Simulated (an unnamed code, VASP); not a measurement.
# Cross-check of Hf2Sc (Hf-Sc-Hf stack, (100) layers) between VASP and the unnamed code

Wanted: the spread between two codes on one cell, functional and k mesh. The cell is taken from a series of runs on this material, whose earlier steps may have relaxed, scaled, displaced or heated it; both programs get it as it stands.

Program: the unnamed code. Level of theory: plane waves, with VASP 6.6.1 beside it; PBEsol. Results are calculated unless marked as measured.

## (1) The structure

The cell holds 3 atoms: 2 Hf and 1 Sc. Cell: a = 2.951 Å, b = 2.951 Å, c = 33.087 Å, α = 90.0°, β = 90.0°, γ = 90.0°. It derives from Hf2Sc. Vacuum lies along c.

## (2) the unnamed code: zone-centre phonons, PBEsol

The unnamed code runs on its PAW soft_1 files.

Second derivatives magnify differences that forces hide, and they need a tight electronic threshold.

File input.yaml:

```yaml
crystal:
  lattice:
    - [2.9506360478, 0.0, 0.0]
    - [0.0, 2.9506360478, 0.0]
    - [0.0, 0.0, 33.0869768474]
  atoms:
    - { symbol: Hf, position: [0.0, 0.0, 0.1674373036] }
    - { symbol: Sc, position: [0.5, 0.5, 0.2363995066] }
    - { symbol: Hf, position: [0.0, 0.0, 0.3053617096] }
  periodic: [true, true, false]
kpoints:
  mp_grid: { grid: [6, 6, 1] }
hamiltonian:
  xc: pbesol
  pseudopotentials: { kind: paw, paw: { folder: soft_1 }, xc_functional: pbe }
scf:
  occupations: { method: methfessel_paxton, width: 0.2 }
output:
  eigenvalues: true
phonons:
  method: dfpt
  qmesh: [2, 2, 1]
  temperatures: { t_max: 1000, t_step: 50 }
  qpath:
    path: [[0.0, 0.0, 0.0], [0.0, 0.5, 0.0], [0.5, 0.5, 0.0], [0.0, 0.0, 0.0]]
    npoints: 10
```

Started as:

```sh
$ dft run input.yaml --threads 8 --pin off --max-ram 20480MiB --backend cpu --events-out ev --progress --plain --runs-dir out
```

Numbers of over 12 decimals in the logs are rounded to 6 here.

The log of the run:

```text
Warning: crystal.symmetry: narrowed to the stabiliser of the run's FFT grids — unitary ops 16 → 8. A phonons.method: dfpt run fills in the rows of the dynamical matrix that it does not solve by its symmetry operations, which is exact only for operations that map its FFT grids onto themselves: filled in by any other, the frequencies could depend on the order in which like atoms are typed, or, by more than the grids' own error, on where the crystal sits among the grids' points. Excluded: 8 operations. The run can therefore solve more perturbations, solve them on more k-points, or both, and cost more. [rest of the remark cut]
Engine: dft, aarch64-unknown-linux-gnu
Pseudopotentials: kind: paw
Pseudopotential: Hf, paw, valence charge 26, recommended cutoff 420 eV (normal), soft_1/Hf.paw
Pseudopotential: Sc, paw, valence charge 11, recommended cutoff 420 eV (normal), soft_1/Sc.paw
Functional definition: PBEsol
  exchange = pbesol_x
  correlation = pbesol_c
Crystal: 3 atoms, lattice volume = 288.064 Å³
Basis set: ecut = 420 eV, 5507 PW (Γ), exchange–correlation on 40×40×450 points (8 copies of the dense FFT grid, shifted against one another)
Bands: 38, of which v1, the nominal top of the filled ones, is band 32 counted from 1 (31 counted from 0)
Symmetry: 16 space group operations
k-points: 10 of 36 (irreducible under 8 space group operations)
Non-local potential: Hf, projectors of the file, l = 0: 3, l = 1: 2, l = 2: 2, l = 3: 3
Non-local potential: Sc, projectors of the file, l = 0: 3, l = 1: 2, l = 2: 3, l = 3: 1
PAW form: soft (Blöchl's): semilocal exchange-correlation on the pseudo side does not see the compensation charge
PAW frozen core: Hf, regenerated for the run's functional, and the local potential with it (the file was generated under x = pbe(κ = 0.804, μ = 0.219515), c = pbe(β = 0.066725))
PAW frozen core: Sc, regenerated for the run's functional, and the local potential with it (the file was generated under x = pbe(κ = 0.804, μ = 0.219515), c = pbe(β = 0.066725))
PAW one-centre angular grid: Hf, 590 points (default); XC on 64 Gauss nodes
PAW one-centre angular grid: Sc, 590 points (default); XC on 64 Gauss nodes
Initial density: superposition of atomic densities (neutral atoms: chi_scale 0, normalization atom)
Initial wavefunctions: pseudopotential atomic-orbital guess
Functional: x = pbesol(κ = 0.804, μ = 0.123457), c = pbesol(β = 0.046)
SCF iter   1: F=—  HF=-33309.896357 eV  |F-HF|=—  |Δ(HF+E_count)|=         —  Δρ=3.30e-2  dr2=3.73e1  ethr=3.10e-3  ⟨swp⟩=10.3  Hψ=2050  notcnv=0
preconditioner: auto → LDOS  [metal: Δε(μ)=0.098 eV  Ē_g=16.610 eV  σ=0.200 eV  W_gap=0.37  n_scr=22 (ndim 8)  ℏωp=16.5 eV  f_vac=0.720  D(μ)=4.92/eV (n_scr^D=18)  β→1.0]
SCF iter   2: F=—  HF=-33307.474230 eV  |F-HF|=—  |Δ(HF+E_count)|=    2.42e0  S|Δr|=    0.00e0  Δρ=2.48e-2  dr2=1.20e1  ethr=3.10e-3  ⟨swp⟩=6.1  Hψ=994  notcnv=0  defer=13
SCF iter   3: F=—  HF=-33306.454384 eV  |F-HF|=—  |Δ(HF+E_count)|=    1.02e0  S|Δr|=    0.00e0  Δρ=7.22e-3  dr2=2.82e-1  ethr=3.10e-3  ⟨swp⟩=5.0  Hψ=961  notcnv=0  defer=7
SCF iter   4: F=—  HF=-33306.417652 eV  |F-HF|=—  |Δ(HF+E_count)|=   3.67e-2  S|Δr|=    0.00e0  Δρ=3.05e-3  dr2=1.24e-1  ethr=4.48e-4  ⟨swp⟩=3.1  Hψ=700  notcnv=0  defer=5
SCF iter   5: F=—  HF=-33306.419741 eV  |F-HF|=—  |Δ(HF+E_count)|=   2.09e-3  S|Δr|=    0.00e0  Δρ=1.47e-3  dr2=4.07e-2  ethr=1.97e-4  ⟨swp⟩=2.7  Hψ=609  notcnv=0  defer=5
SCF iter   6: F=—  HF=-33306.416567 eV  |F-HF|=—  |Δ(HF+E_count)|=   3.17e-3  S|Δr|=    0.00e0  Δρ=6.32e-4  dr2=3.19e-3  ethr=6.45e-5  ⟨swp⟩=3.3  Hψ=589  notcnv=0  defer=5
SCF iter   7: F=—  HF=-33306.416012 eV  |F-HF|=—  |Δ(HF+E_count)|=   5.55e-4  S|Δr|=    0.00e0  Δρ=2.13e-4  dr2=9.92e-5  ethr=5.07e-6  ⟨swp⟩=3.1  Hψ=814  notcnv=0  defer=5
SCF iter   8: F=—  HF=-33306.416016 eV  |F-HF|=—  |Δ(HF+E_count)|=   3.59e-6  S|Δr|=    0.00e0  Δρ=6.77e-5  dr2=1.24e-5  ethr=1.57e-7  ⟨swp⟩=3.0  Hψ=867  notcnv=0  defer=5
SCF iter   9: F=—  HF=-33306.416027 eV  |F-HF|=—  |Δ(HF+E_count)|=   1.14e-5  S|Δr|=    0.00e0  Δρ=2.91e-5  dr2=2.02e-5  ethr=1.97e-8  ⟨swp⟩=3.2  Hψ=909  notcnv=0  defer=5
SCF iter  10: F=—  HF=-33306.416025 eV  |F-HF|=—  |Δ(HF+E_count)|=   1.91e-6  S|Δr|=    0.00e0  Δρ=7.43e-6  dr2=2.74e-7  ethr=1.97e-8  ⟨swp⟩=2.6  Hψ=484  notcnv=0  defer=5
SCF iter  11: F=—  HF=-33306.415881 eV  |F-HF|=—  |Δ(HF+E_count)|=   1.45e-4  S|Δr|=    0.00e0  Δρ=3.40e-6  dr2=3.64e-8  ethr=4.35e-10  ⟨swp⟩=3.1  Hψ=856  notcnv=0  defer=5
SCF iter  12: F=—  HF=-33306.415881 eV  |F-HF|=—  |Δ(HF+E_count)|=   2.53e-8  S|Δr|=    0.00e0  Δρ=1.55e-6  dr2=9.93e-9  ethr=5.77e-11  ⟨swp⟩=3.1  Hψ=917  notcnv=0  defer=5
SCF iter  13: F=—  HF=-33306.415881 eV  |F-HF|=—  |Δ(HF+E_count)|=   3.25e-9  S|Δr|=    0.00e0  Δρ=4.55e-7  dr2=1.13e-9  ethr=1.58e-11  ⟨swp⟩=3.2  Hψ=779  notcnv=0  defer=5
SCF iter  14: F=—  HF=-33306.415881 eV  |F-HF|=—  |Δ(HF+E_count)|=  6.26e-10  S|Δr|=    0.00e0  Δρ=1.55e-7  dr2=8.97e-11  ethr=1.79e-12  ⟨swp⟩=3.3  Hψ=834  notcnv=0  defer=5
SCF iter  15: F=-33306.415881 eV  HF=-33306.415881 eV  |F-HF|=1.09e-10  |Δ(HF+E_count)|=  4.29e-10  S|Δr|=    0.00e0  Δρ=2.88e-8  dr2=1.52e-12  ethr=1.00e-12  ⟨swp⟩=19.2  Hψ=3995  notcnv=0
SCF 1 converged in 15 iterations: F = -33306.415881 eV  dr2 = 1.52e-12
  greatest PAW one-centre occupation: 0.998 electrons in one spin orbital (limit 2), on the Sc atom at site 1 (counted from 0), in its partial waves of l = 0
phonons: the bands overlap, so this run is a metal and interpolates without the dipole-dipole term. If the crystal is really an insulator or semiconductor, its LO-TO splitting is missing
NSCF: frozen V_eff on 10 k-points
NSCF: frozen V_eff on 16 k-points
DFPT response loops at q = (0, 0, 0) (fractional): preconditioner auto → none (partly filled bands, converged f_vac=0.726); β = 0.50; Broyden in place of MSR1
NSCF: frozen V_eff on 32 k-points
DFPT response loops at q = (0, -0.5, 0) (fractional): mixed as the last ones told, above
NSCF: frozen V_eff on 32 k-points
DFPT response loops at q = (-0.5, -0.5, 0) (fractional): mixed as the last ones told, above
SCF converged after 15 iterations
Stability not checked: this state was not tested for a lower state beside it, because cold or Methfessel-Paxton smearing, or corrected tetrahedra, fill the levels in a way that the test cannot read (fill_not_monotonic; see scf.lower_state_search)
Free energy (F): -33306.415881 eV
Harris-Foulkes:  -33306.415881 eV  (|F-HF|=1.09e-10)
Internal energy: -33306.417558 eV  (E = F + TS)
E sigma→0 (E₀):  -33306.416300 eV
Entropy (-TS):   0.001677 eV (0.559 meV/atom)
Fermi energy:    -4.175783 eV
Step filling:    the computed levels leave a gap of 0.0186 eV = 0.1 smearing widths at the electron count; against every level under it full and every level over it empty, smearing changes F+E_penalty+E_count by +3.347 meV and its σ→0 estimate by +2.928 meV
--- Per-component energies (eV) ---
  E_band       = -1479.898528
  E_kinetic    = 1032.453772
  E_local      = -255625.313112  (includes V_loc(G=0)·N_el)
  E_nonlocal   = 269.888932
  E_hartree    = 126873.321484
  E_xc         = -614.166332
  E_vxc        = -614.057898  (∫ρ·V_xc dr)
  E_paw        = -16115.295331  (= ΣΔE_a)
  E_vpaw       = -289.513717  (= ΣTr[D̂ρ^β])
  E_aug_tail   = 0.000238  (compensation charges beyond the density's cutoff)
  E_ewald      = 110870.061654
  E_core_change = 2.631138  (= ΣΔE_core)
  E_smearing   = 0.001677  (= −TS)
  E_closure    = 0.000000  (closes the sum)
  Σ components = -33306.415881   (vs F -33306.415881, Δ=0.00e0)
--- Band table (eV; the first three rows and the last of 10) ---
  k-point 0: bands = [... 28 lower, -7.0128, -5.6032, -5.2374, -4.2075, -4.1056, -3.3347, -2.6076, -1.5731, ... 2 higher]
  k-point 1: bands = [... 28 lower, -6.5050, -5.1086, -4.7495, -4.2708, -3.9548, -3.1673, -3.0272, -1.9747, ... 2 higher]
  k-point 2: bands = [... 28 lower, -5.9082, -4.5890, -4.5143, -3.8990, -3.6926, -3.5767, -2.6774, -1.6292, ... 2 higher]
  k-point 9: bands = [... 28 lower, -6.0186, -5.2304, -5.2304, -4.0955, -4.0955, -1.4181, -1.0586, -1.0586, ... 2 higher]
--- Phonons (Γ-DFPT): 6 representative perturbations + reference (Σ response iterations 32) ---
  ASR residual: 1.330e-4 → 0.000e0 eV/Å²; symmetrization residual: 1.011e-5 eV/Å²
  The last average, over the group as it would stand without the narrowing to the FFT grids, took up to 8.995e-6 eV/Å² of the zone centre's force constants
  ASR residual per site (eV/Å²): 4.73e-5 1.33e-4 3.99e-5
  Γ frequencies (cm⁻¹): 0.00 0.00 0.00 58.64 58.64 86.00 164.62 164.62 200.18
--- Phonons (arbitrary-q DFPT): 3 irreducible q on the 2×2×1 mesh ---
  q = [0.0000, 0.0000, 0.0000] (star 1, of the zone-centre solve; hermiticity 3.44e-6, symmetrization 1.21e-11, taken by the last average 1.53e-6): -0.00 0.00 0.00 58.64 58.64 86.00 164.62 164.62 200.18
  q = [0.0000, -0.5000, 0.0000] (star 2, 9 solved perturbations on 16 of 36 k-point pairs; hermiticity 1.53e-6, symmetrization 1.02e-8, taken by the last average 8.32e-7): 12.48 16.55 56.85 81.28 116.03 130.85 135.50 177.91 256.17
  q = [-0.5000, -0.5000, 0.0000] (star 1, 6 solved perturbations in 78 linear systems a pass and spin channel, the states on 16 of 36 k-point pairs; hermiticity 1.64e-6, symmetrization 4.99e-8, taken by the last average 1.45e-6): 14.21 41.31 147.86 147.86 151.58 151.58 203.63 275.99 275.99
  sum rule: each row above includes the acoustic sum rule's correction from the zone centre's row sums; it moved no ω² by more than (0.90 cm⁻¹)²
  mesh force constants: q→R imaginary residual 5.53e-18; ASR residual 1.330e-4 → 0.000e0 eV/Å²; symmetrization residual 2.665e-15 eV/Å²
  interpolated dispersion: 31 rows × 9 modes
  density of states and harmonic sums: on the 22×22×1 q-mesh, interpolated from the force constants of a 2×2×1 supercell (no non-analytic term)
  largest difference from the sums on the solved wave vectors: F 3.94e-2 eV, S 9.85e-5 and C_V 5.91e-5 eV/K
  zero-point energy: 0.068095 eV/cell   skipped modes (ω ≤ 0): 10, of them read as no rigid motion or as one in doubt: 7 (5.785e-2 modes/cell left out, lowest -10.89 cm⁻¹)   left out of the sums: 7.12e-3 of the cell's modes: C_V's classical limit lies that fraction below 3 k_B per atom; for a crystal, a wire or a layer, F and S can be off by more, and a phonons.interpolated_qmesh denser along its periods is the remedy for the sampling
```

Elapsed: 72 s, on 8 threads of Arm Neoverse V2, shared host; peak memory 1.5 GiB.

In the SCF lines HF is the Harris–Foulkes energy and dr2 the Hartree energy of the density residual, in eV; the loop may stop once dr2 is under the threshold and the program's other checks hold. Hψ counts applications of the Hamiltonian.

[end of part 1 of 2]

[Lines on the potential files, build, host, timing and source positions are cut from VASP's logs without a mark.]

[Logs are printed without paths, hosts, clocks, repeated set-up lines and the standing remarks that a program may print on its own settings, such as how far it seeks lower states.]

[Hosts, paths, dates, database ids (printed as entryN), source tags and the programs' standing remarks are cut or masked in the printed files.]

[VASP runs that did not converge can be left out without a line of their own.]
